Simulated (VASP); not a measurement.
Si5Ge:

```
Si Ge
1.0
     2.81679    0.00000    0.00000
    -1.40839    2.43941    0.00000
     0.00000    0.00000   13.44730
Si Ge
5 1
Direct
  0.66667 0.33333 0.83814
  0.66667 0.33333 0.16186
  0.33333 0.66667 0.68237
  0.33333 0.66667 0.00000
  0.33333 0.66667 0.31763
  0.66667 0.33333 0.50000
```

| Property | Result |
| --- | --- |
| Program | VASP 6.6.1 |
| Task | relaxation of cell and atoms |
| Functional | PBE |
| Potentials or basis | VASP PAW PBE potentials, release 64 (Si, Ge_d) |
| Cutoff | 600 eV |
| k mesh | 18 × 18 × 4 |
| Occupations | gaussian, width 0.1 eV |
| Spin | no spin polarisation |

At the start: pressure 0.1 GPa; volume 15.40 Å³/atom.

Q: Where does the relaxation end?

A: Over 17 steps the energy falls by 5.9 meV/atom; space group P-6m2 (No. 187, to 0.1 Å) before and after.

The path:
| step | energy change (eV) | largest force (eV/Å) | pressure (GPa) | volume (Å³) |
| --- | --- | --- | --- | --- |
| 1 | 0.0000 | 0.0969 | 0.08 | 92.40 |
| 2 | -0.0063 | 0.0458 | -0.07 | 92.50 |
| 3 | -0.0110 | 0.0265 | -0.22 | 92.59 |
| 4 | -0.0230 | 0.0382 | -0.51 | 92.77 |
| 5 | -0.0097 | 0.2104 | -0.89 | 93.05 |
| 6 | -0.0283 | 0.1114 | -0.68 | 92.87 |
| 7 | -0.0263 | 0.1259 | 0.69 | 91.33 |
| 8 | -0.0306 | 0.1213 | -0.14 | 92.25 |
| 9 | -0.0324 | 0.0638 | 0.26 | 91.85 |
| 10 | -0.0324 | 0.0585 | 0.30 | 91.81 |
| 11 | -0.0339 | 0.0341 | 0.05 | 92.13 |
| 12 | -0.0342 | 0.0464 | -0.16 | 92.41 |
| 13 | -0.0349 | 0.0381 | -0.01 | 92.28 |
| 14 | -0.0349 | 0.0387 | -0.03 | 92.29 |
| 15 | -0.0352 | 0.0230 | 0.09 | 92.18 |
| 16 | -0.0352 | 0.0136 | 0.14 | 92.12 |
| 17 | -0.0353 | 0.0054 | -0.07 | 92.36 |

Final structure:
```
CELL_PARAMETERS angstrom
2.76317 0.00000 0.00000
-1.38159 2.39298 0.00000
0.00000 0.00000 13.96762
ATOMIC_POSITIONS crystal
Si 0.66667 0.33333 0.84152
Si 0.66667 0.33333 0.15848
Si 0.33333 0.66667 0.68392
Si 0.33333 0.66667 0.00000
Si 0.33333 0.66667 0.31608
Ge 0.66667 0.33333 0.50000
```

Caveat: the highest band isn't always empty, so the run may have too few bands.

The PBE cell relaxation behind this (6 atoms in its input) took 51 min on one MPI rank of Intel Xeon Platinum 8259CL (Skylake/Cascade Lake). Launch command: `mpirun -np 1 vasp_std > vasp.out`. The host was shared with other jobs.

A second look at the settings:

The output of the VASP run above holds a warning:

```
Your highest band is occupied at some k-points! Unless you are
performing a calculation for an insulator or semiconductor, without
unoccupied bands, you have included TOO FEW BANDS!! Please increase
the parameter NBANDS in file INCAR to ensure that the highest band
is unoccupied at all k-points. It is always recommended to include
a few unoccupied bands to accelerate the convergence of
molecular-dynamics runs (even for insulators or semiconductors),
since the presence of unoccupied bands improves wavefunction
prediction and helps to suppress 'band-crossings'.
```

With 21 bands the highest one wasn't always empty. A run without an empty band can't tell whether further states should be occupied, and if they should, its results are off.

The run was repeated with this line in the INCAR, and nothing else changed:

```
NBANDS = 30
```

The warning no longer appears.

|  | first run | second run |
| --- | --- | --- |
| energy per atom, σ → 0 (eV) | -4.7577 | -4.7637 |
| relaxed volume per atom (Å³) | 15.39 | 15.34 |
| relaxed length of the first cell vector (Å) | 2.763 | 2.760 |
| relaxed length of the third cell vector (Å) | 13.968 | 13.950 |

With the change the energy per atom falls by 0.0060 eV. As far as this setting goes, the second run's values are the better ones. But the second run ends far from its input cell, whose plane waves it kept, so it should be relaxed again from there. The other settings and the input cell are as before, and weren't tested.

Both runs used VASP 6.6.1, the later one in a build with local bug fixes that don't change this comparison. The second took 46 min on one core of an Intel Xeon Platinum 8375C, on a shared host.
